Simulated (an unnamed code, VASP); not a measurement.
# TiPd (Pd-Ti stack, (100) layers): VASP beside the unnamed code, part 2 of 2

Wanted: the spread between two codes on one cell, functional and k mesh. Of the first pair: The structure shown is the start of the unnamed-code relaxation below; VASP solves that cell, so the two are compared at the walk's first step.

VASP 6.6.1 and the unnamed code.

So far. Step 3 (VASP: single point, LDA, start cell, pair 1): The run ends at a pressure of -3.86 GPa, with forces up to 2.0 eV/Å.

## (6) VASP: single point, LDA, relaxed cell, pair 2

Level of this step: LDA; plane waves and PAW (Pd, Ti_sv) (VASP).

The same cell, functional (in two slightly different forms), mesh and smearing now go to VASP, with its own data sets.

INCAR

```
SYSTEM = TiPd
PREC = Accurate
ENCUT = 400
EDIFF = 1E-06
NELM = 120
ISMEAR = 0
SIGMA = 0.1
LREAL = .FALSE.
ALGO = Normal
GGA = CA
NBANDS = 17
LASPH = .TRUE.
LORBIT = 11
LWAVE = .FALSE.
LCHARG = .FALSE.
ISIF = 2
LDIPOL = .TRUE.
IDIPOL = 3
DIPOL = 0.5 0.5 0.234
LVHAR = .TRUE.
GGA_COMPAT = .FALSE.
NELMDL = -8
KPAR = 2
```

POSCAR

```
TiPd
1.0
    2.6325938374      0.0000000000      0.0000000000
    0.0000000000      2.6325938374      0.0000000000
    0.0000000000      0.0000000000     27.9332573082
Pd Ti
1 1
Direct
    0.0000000000      0.0000000000      0.2002405277
    0.5000000000      0.5000000000      0.2675398624
```

KPOINTS

```
Automatic mesh
0
Gamma
6 6 1
0 0 0
```

The projector-augmented-wave data sets are Pd and Ti_sv (LDA family, release 64).

Run with:

```bash
> mpirun -np 2 vasp_std
```

Numbers of over 12 decimals in the logs are rounded to 6 here.

What it wrote:

```text
[... set-up lines as in an earlier step ...]
 entering main loop
       N       E                     dE             d eps       ncg     rms          rms(c)
DAV:   1     0.130278783129E+03    0.13028E+03   -0.96745E+03   420   0.862E+02
DAV:   2    -0.172664736890E+01   -0.13201E+03   -0.12870E+03   475   0.247E+02
DAV:   3    -0.150718917477E+02   -0.13345E+02   -0.13107E+02   609   0.666E+01
DAV:   4    -0.155416048220E+02   -0.46971E+00   -0.46885E+00   392   0.122E+01
[...]
DAV:  26    -0.139110771308E+02   -0.23418E-05   -0.96734E-08   283   0.104E-03    0.183E-04
DAV:  27    -0.139110783946E+02   -0.12638E-05   -0.39791E-08   240   0.554E-04    0.617E-05
DAV:  28    -0.139110787663E+02   -0.37165E-06   -0.10969E-08   196   0.297E-04
   1 F= -.13911079E+02 E0= -.13902950E+02  d E =-.162579E-01
```

From OUTCAR (step 6):

```text
  Total       -0.0778500     -0.0778500     -0.0640627      0.0000000      0.0000000     -0.0000000
  in kB       -0.6442874     -0.6442874     -0.5301837      0.0000000      0.0000000     -0.0000000
  external PRESSURE =      -0.6062528 kB  Pullay stress =       0.0000000 kB

 POSITION                                       TOTAL-FORCE (eV/Angst)
 -----------------------------------------------------------------------------------
      0.00000      0.00000      5.59337         0.000000      0.000000     -0.045854
      1.31630      1.31630      7.47326         0.000000     -0.000000      0.045854
 -----------------------------------------------------------------------------------
    total drift:                                0.000000      0.000000      0.000845

  FREE ENERGIE OF THE ION-ELECTRON SYSTEM (eV)
  ---------------------------------------------------
  free  energy   TOTEN  =       -13.9110787663 eV

  energy  without entropy=      -13.8948208325  energy(sigma->0) =      -13.90294980

[... 1 part as in an earlier step ...]

[... 2 further parts left out ...]
[key lines of the parts left out:]
E-fermi :  -2.4506
```

The run ends at a pressure of -0.06 GPa, with forces up to 0.046 eV/Å.

## (7) Comparison

What differs besides the data sets and the points named for the pairs above, as far as they apply: the data sets hold 30 valence electrons in the unnamed code (on its PAW soft_1 files) and 22 in VASP. Total energies have different zeros and are not compared.

Forces (eV/Å; atoms numbered as in POSCAR):

| atom | unnamed code x, y, z | VASP x, y, z |
| --- | --- | --- |
| Pd1 | 0.000, 0.000, -0.001 | 0.000, 0.000, -0.046 |
| Ti2 | 0.000, 0.000, 0.001 | 0.000, 0.000, 0.046 |

The forces differ by 26 meV/Å r.m.s., where the r.m.s. force is 0.001 eV/Å in the unnamed code and 0.026 eV/Å in VASP: the atoms lie near their places of rest in the unnamed code, so a percentage would say little (all taken over all components). Where the cell holds vacuum, a pressure given here is an average over it and none of the material.

## (8) What the set-up changes

Further runs change the set-up of one program: the unnamed code's method, potentials or start, or VASP's data sets, cutoff or form of LDA. The table gives that difference for each run.

| run | r.m.s. force difference (meV/Å) |
| --- | --- |
| as above | 26 |
| VASP with the data sets Pd_sv_GW and Ti_sv and a cutoff of 470 eV | 21 |

## (9) the unnamed code: relaxation, LDA

The two programs are compared at the cell with which this relaxation starts, whose forces are those of its first step.

The structure compared here is the start of the unnamed-code relaxation; VASP solves that cell, so the two are compared at the walk's first step.

input.yaml

```yaml
crystal:
  lattice:
    - [2.6325938374, 0.0, 0.0]
    - [0.0, 2.6325938374, 0.0]
    - [0.0, 0.0, 27.9332573082]
  atoms:
    - { symbol: Pd, position: [0.0, 0.0, 0.2002405277] }
    - { symbol: Ti, position: [0.5, 0.5, 0.2675398624] }
  periodic: [true, true, false]
kpoints:
  mp_grid: { grid: [12, 12, 1] }
hamiltonian:
  xc: lda
  pseudopotentials: { kind: paw, paw: { folder: soft_1 }, xc_functional: pbe }
scf:
  occupations: { method: gaussian, width: 0.1 }
output:
  forces: true
  stress: true
  eigenvalues: true
relax:
  adjacent_minimum: "off"
  f_tol: 0.005
  max_steps: 80
  cell: { stress_2d_tol: 0.02 }
```

Run with:

```bash
> dft run input.yaml --threads 4 --pin off --max-ram 12288MiB --backend cpu --events-out ev --progress --plain --runs-dir out
```

What it wrote:

```text
[...]
Crystal: 2 atoms, lattice volume = 193.593 Å³
Basis set: ecut = 420 eV, 3817 PW (Γ)
Bands: 19, of which v1, the nominal top of the filled ones, is band 15 counted from 1 (14 counted from 0)
Symmetry: 8 space group operations
[...]
k-points: 28 of 144
[...]
k-point 27: bands = [... 11 lower, -8.2648, -5.0058, -4.2493, -4.0399, -4.0399, -2.2050, 0.1445, 1.1477]
--- Relaxed structure (3 steps of the walk, 3 accepted, 1 SCFs on fresh bases) ---
[...]
cell:  # Å, volume = 194.0014 Å³
    - [2.635370, 0, 0]
    - [0, 2.635370, 0.0]
    - [0, 0.0, 27.9332573082]
  atoms:
    - { symbol: Pd, position: [0, 0, 0.200094] }
    - { symbol: Ti, position: [0.5, 0.5, 0.267686] }
[key lines of the parts left out:]
SCF converged after 8 iterations
Free energy (F): -9293.758145 eV
Fermi energy:    -4.754555 eV
P = ½ c Tr σ = 0.0007 N/m
```

The job ended after 16 s (4 threads of Arm Neoverse V1, shared host; peak memory 0.48 GiB).

## (10) VASP: single point, LDA, start cell, pair 3

The same cell, functional (in two slightly different forms), mesh and smearing now go to VASP, with its own data sets.

INCAR is that of step 6.

POSCAR

```
TiPd
1.0
    2.6325940000      0.0000000000      0.0000000000
    0.0000000000      2.6325940000      0.0000000000
    0.0000000000      0.0000000000     27.9332570000
Pd Ti
1 1
Direct
    0.0000000000      0.0000000000      0.2002405233
    0.5000000000      0.5000000000      0.2675398719
```

KPOINTS

```
Automatic mesh
0
Gamma
12 12 1
0 0 0
```

Run with:

```bash
> mpirun -np 2 vasp_std
```

What it wrote:

```text
[... set-up lines as in an earlier step ...]
 entering main loop
       N       E                     dE             d eps       ncg     rms          rms(c)
DAV:   1     0.126789964172E+03    0.12679E+03   -0.97104E+03  1176   0.863E+02
DAV:   2    -0.271015520136E+01   -0.12950E+03   -0.12641E+03  1338   0.244E+02
DAV:   3    -0.151257244929E+02   -0.12416E+02   -0.12244E+02  1705   0.656E+01
DAV:   4    -0.155444308210E+02   -0.41871E+00   -0.41782E+00  1123   0.115E+01
[...]
DAV:  26    -0.138568869560E+02   -0.41117E-05   -0.21938E-07   808   0.189E-03    0.431E-04
DAV:  27    -0.138568885756E+02   -0.16195E-05   -0.50122E-08   729   0.103E-03    0.215E-04
DAV:  28    -0.138568892123E+02   -0.63672E-06   -0.25187E-08   672   0.597E-04
   1 F= -.13856889E+02 E0= -.13849475E+02  d E =-.148284E-01
```

Hardware: 2 MPI ranks of Intel Xeon Platinum 8488C (Sapphire Rapids), shared host.

OUTCAR, selected parts (step 10):

```text
  Total        0.0720350      0.0720350      0.0763537      0.0000000      0.0000000      0.0000000
  in kB        0.5961630      0.5961630      0.6319043      0.0000000      0.0000000      0.0000000
  external PRESSURE =       0.6080768 kB  Pullay stress =       0.0000000 kB

 POSITION                                       TOTAL-FORCE (eV/Angst)
 -----------------------------------------------------------------------------------
      0.00000      0.00000      5.59337         0.000000      0.000000     -0.122129
      1.31630      1.31630      7.47326         0.000000     -0.000000      0.122129
 -----------------------------------------------------------------------------------
    total drift:                                0.000000      0.000000      0.000878

  FREE ENERGIE OF THE ION-ELECTRON SYSTEM (eV)
  ---------------------------------------------------
  free  energy   TOTEN  =       -13.8568892123 eV

  energy  without entropy=      -13.8420607905  energy(sigma->0) =      -13.84947500

[... 3 further parts left out ...]
[key lines of the parts left out:]
E-fermi :  -2.4481
```

The run ends at a pressure of 0.06 GPa, with forces up to 0.12 eV/Å.

## (11) Side by side

What differs besides the data sets and the points named for the pairs above, as far as they apply: the data sets hold 30 valence electrons in the unnamed code (on its PAW soft_1 files) and 22 in VASP. Total energies have different zeros and are not compared.

Forces (eV/Å; atoms numbered as in POSCAR):

| atom | unnamed code x, y, z | VASP x, y, z |
| --- | --- | --- |
| Pd1 | 0.000, 0.000, -0.077 | 0.000, 0.000, -0.122 |
| Ti2 | 0.000, 0.000, 0.077 | 0.000, 0.000, 0.122 |

The forces differ by 26 meV/Å r.m.s., which is 36.7 % of the r.m.s. force of 0.071 eV/Å (both taken over all components). Where the cell holds vacuum, a pressure given here is an average over it and none of the material.

## (12) Outcome

```json
{"r.m.s. force difference (single point, LDA, start cell, pair 1)": "0.84 % of the r.m.s. force", "r.m.s. force difference (single point, LDA, relaxed cell, pair 2)": "26 meV/Å", "r.m.s. force difference (single point, LDA, start cell, pair 3)": "26 meV/Å"}
```

The r.m.s. force difference is 26 meV/Å (single point, LDA, start cell, pair 3), beyond the 12 meV/Å picked in this series as the mark of a large difference. The data sets hold unlike numbers of valence electrons (30 in the unnamed code and 22 in VASP), so part of the differences may come from the potentials. For single point, LDA, relaxed cell, pair 2, no further run moves any of the tabulated differences by more than a quarter of its size. What causes the difference of the single point, LDA, start cell, pair 3 pair stays open here. 3 further pairs of this series are not shown here. How closely two codes agree says nothing of how well the functional describes the real material.

[Lines on the potential files, build, host, timing and source positions are cut from VASP's logs without a mark.]

[Logs are printed without paths, hosts, clocks, repeated set-up lines and the standing remarks that a program may print on its own settings, such as how far it seeks lower states.]

[Hosts, paths, dates, database ids (printed as entryN), source tags and the programs' standing remarks are cut or masked in the printed files.]
